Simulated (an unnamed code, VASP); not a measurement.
# Al4P: VASP beside the unnamed code

INCAR

```
SYSTEM = Al4P
PREC = Accurate
ENCUT = 600
EDIFF = 1E-7
ISMEAR = 0
SIGMA = 0.1
LREAL = .FALSE.
LASPH = .TRUE.
NELM = 60
ALGO = Normal
ISIF = 3
LWAVE = .FALSE.
LCHARG = .FALSE.
GGA = PE
IBRION = 2
NSW = 90
EDIFFG = -0.04
```

File KPOINTS:

```
regular mesh
0
G
  6 6 2
  0 0 0
```

Contents of POSCAR:

```
Al4P
1.0
    3.6003093100      0.0000000000      0.0000000000
   -1.8001546600      3.1179593300      0.0000000000
    0.0000000000      0.0000000000      8.4680868400
Al P
4 1
Direct
    0.0000000000      0.0000000000      0.1069907400
    0.0000000000      0.0000000000      0.8930092600
    0.0000000000      0.0000000000      0.2908625600
    0.0000000000      0.0000000000      0.7091374400
    0.0000000000      0.0000000000      0.5000000000
```

Input for the unnamed code:

```yaml
crystal:
  lattice:
    - [3.60030931, 0.0, 0.0]
    - [-1.80015466, 3.11795933, 0.0]
    - [0.0, 0.0, 8.46808684]
  atoms:
    - { symbol: Al, position: [0.0, 0.0, 0.10699074] }
    - { symbol: Al, position: [0.0, 0.0, 0.89300926] }
    - { symbol: Al, position: [0.0, 0.0, 0.29086256] }
    - { symbol: Al, position: [0.0, 0.0, 0.70913744] }
    - { symbol: P, position: [0.0, 0.0, 0.5] }
basis:
  ecutwfc: 420
kpoints:
  mp_grid: { grid: [6, 6, 2] }
hamiltonian:
  xc: pbe
scf:
  occupations: { method: gaussian, width: 0.1 }
  lower_state_search: "off"
output:
  forces: true
  stress: true
  eigenvalues: true
relax:
  adjacent_minimum: "off"
  f_tol: 0.04
  max_steps: 70
  cell: { stress_tol: 0.4 }
```

Alike in both runs: task relaxation of cell and atoms; functional PBE; k mesh 6 × 6 × 2; occupations gaussian, width 0.1 eV; no spin polarisation.

```csv
,VASP,unnamed code
version,VASP 6.6.1,unnamed code
potentials or method,"VASP PAW PBE potentials, release 64 (Al, P)","scalar-relativistic, plane waves, PAW"
plane-wave cutoff (eV),600,420
valence electrons in the cell,17,17
```

The unnamed code gave:

```
gap on the k mesh at the Fermi level, each at its own relaxed structure (eV)  : none
relaxed volume (Å³/atom)                                                      : 18.02
relaxed length of the cell vector where the two differ most in proportion (Å) : 13.122
```

Estimate VASP's values.

gap on the k mesh at the Fermi level, each at its own relaxed structure (eV): none; relaxed volume (Å³/atom): 18.01; relaxed length of the cell vector where the two differ most in proportion (Å): 13.117.

A gap of «none» marks a metal or a gap that the smearing closes.

The k mesh is coarse, so the values compare programs but aren't converged. Noted on VASP's run: the highest band isn't always empty, so the run may have too few bands.

Run times:

|  | VASP | unnamed code |
| --- | --- | --- |
| wall time | not given | 27 s |
| run on | 1 core | 1 thread |
| processor | Intel Xeon 8481C | Arm Neoverse V2 |
| launch command | `mpirun -np 1 vasp_std > vasp.out` | `dft run input.yaml --threads 1 --pin off --max-ram 2560MiB --backend cpu --events-out ev --progress --plain --runs-dir out` |

Each run was timed once on a host shared with other jobs, which can slow it. The unnamed code's time covers its whole relaxation, of 18 steps. The unnamed code was a development build.

A closer look at the VASP input:

There is a warning in the output of the VASP run above:

```
Your highest band is occupied at some k-points! Unless you are
performing a calculation for an insulator or semiconductor, without
unoccupied bands, you have included TOO FEW BANDS!! Please increase
the parameter NBANDS in file INCAR to ensure that the highest band
is unoccupied at all k-points. It is always recommended to include
a few unoccupied bands to accelerate the convergence of
molecular-dynamics runs (even for insulators or semiconductors),
since the presence of unoccupied bands improves wavefunction
prediction and helps to suppress 'band-crossings'.
```

With 12 bands the highest one wasn't always empty. A run without an empty band can't tell whether further states should be occupied, and if they should, its results are off.

The run was repeated with this line in the INCAR, all else as before:

```
NBANDS = 18
```

The warning no longer appears.

|  | first run | second run |
| --- | --- | --- |
| relaxed volume per atom (Å³) | 18.01 | 17.99 |
| relaxed length of the third cell vector (Å) | 13.117 | 13.114 |

Here the values hardly move, which could only be known by checking.

Both runs used VASP 6.6.1, the later one in a build with local bug fixes.
